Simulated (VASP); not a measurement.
Here is a VASP 6.6.1 calculation.

INCAR

```
SYSTEM = Mg9O8
ALGO = Normal ; EDIFF = 1E-6
ENCUT = 520 ; GGA = PE
GGA_COMPAT = .False. ; ISIF = 2
ISMEAR = 0 ; LASPH = .True.
LCHARG = .True. ; LELF = .True.
LREAL = Auto ; LVHAR = .True.
LWAVE = .False. ; NBANDS = 83
NELM = 120 ; PREC = Accurate
SIGMA = 0.05
```

KPOINTS

```
k-points
0
Gamma
  2 2 2
  0 0 0
```

File POSCAR:

```
Mg9O8
1.0
    0.0000000000      4.0260000000      4.0260000000
    4.0260000000      0.0000000000      4.0260000000
    4.0260000000      4.0260000000      0.0000000000
Mg O
9 8
Direct
   -0.0003569369     -0.0015885631     -0.0085304518
   -0.0073128456     -0.0085483504      0.4898759647
   -0.0352244581      0.5114526547      0.0105085996
   -0.0006161120      0.4926828761      0.4977106240
    0.5127677712     -0.0364443603      0.0104470334
    0.4938277699     -0.0018573268      0.4977378009
    0.5423947844      0.5411570878      0.0397000226
    0.5127409307      0.5114444703      0.4622703288
    0.4013622871      0.4001501645      0.8985939886
    0.2236996045      0.2225239896      0.2683709279
    0.2570629775      0.2557954135      0.7547716052
    0.2316295014      0.7592259292      0.2581300866
    0.2231698345      0.7695749679      0.7211016466
    0.7604378341      0.2303475537      0.2581430697
    0.7708013316      0.2219731435      0.7210828989
    0.7535327176      0.7523049329      0.2512963076
    0.7607061080      0.7594810168      0.7294515469
```

Potentials or basis: VASP PAW PBE potentials, release 64 (Mg_sv, O).

Launch:

```console
$ cat potpaw_PBE.64/Mg_sv/POTCAR potpaw_PBE.64/O/POTCAR > POTCAR
$ mpirun -np 1 vasp_std > vasp.out
```

Q: What does it give for the largest force?

A: 0.043 eV/Å.

Q: What does it give for the band gap on the k mesh?

A: Zero (band 69 reaches 11.82 eV, above the bottom of band 70 at 11.65 eV).

Forces on the atoms (eV/Å):
```
Mg  -0.006 -0.006  0.019
Mg   0.000  0.001  0.002
Mg  -0.016  0.018  0.019
Mg  -0.008  0.018 -0.005
Mg   0.021 -0.018  0.016
Mg   0.015 -0.005 -0.001
Mg   0.006  0.007  0.004
Mg   0.024  0.019 -0.021
Mg  -0.026 -0.026 -0.020
O    0.008  0.010 -0.024
O   -0.003 -0.007 -0.008
O    0.016  0.001 -0.004
O    0.008 -0.022  0.006
O    0.000  0.019 -0.002
O   -0.021  0.008  0.007
O   -0.008 -0.009 -0.009
O   -0.010 -0.006  0.021
```

Caveat: the k points lie up to 0.68 Å⁻¹ apart.

Checking the settings:

A setting needs another look in the VASP run above. ENCUT = 520 eV leaves little margin over the default cutoff (ENMAX) of the Mg_sv potential. An incomplete basis shows most in the stress, where it acts as a false pressure (Pulay stress), and so also in a relaxed cell. The usual choice for stresses is about 1.3 times the largest ENMAX.

So the calculation was run again with this line in the INCAR, and nothing else changed:

```
ENCUT = 650
```

|  | first run | second run |
| --- | --- | --- |
| pressure (GPa) | 85.18 | 86.79 |
| largest force on an atom (eV/Å) | 0.043 | 0.044 |

With the change the pressure rises by 1.61 GPa. As far as this setting goes, the second run's values are the better ones. The other settings and the input cell are as before, and weren't tested.

Both runs used VASP 6.6.1, the later one in a build with local bug fixes that don't change this comparison. The second took 164 s on one core of an Intel Xeon 6975P-C, on a shared host.
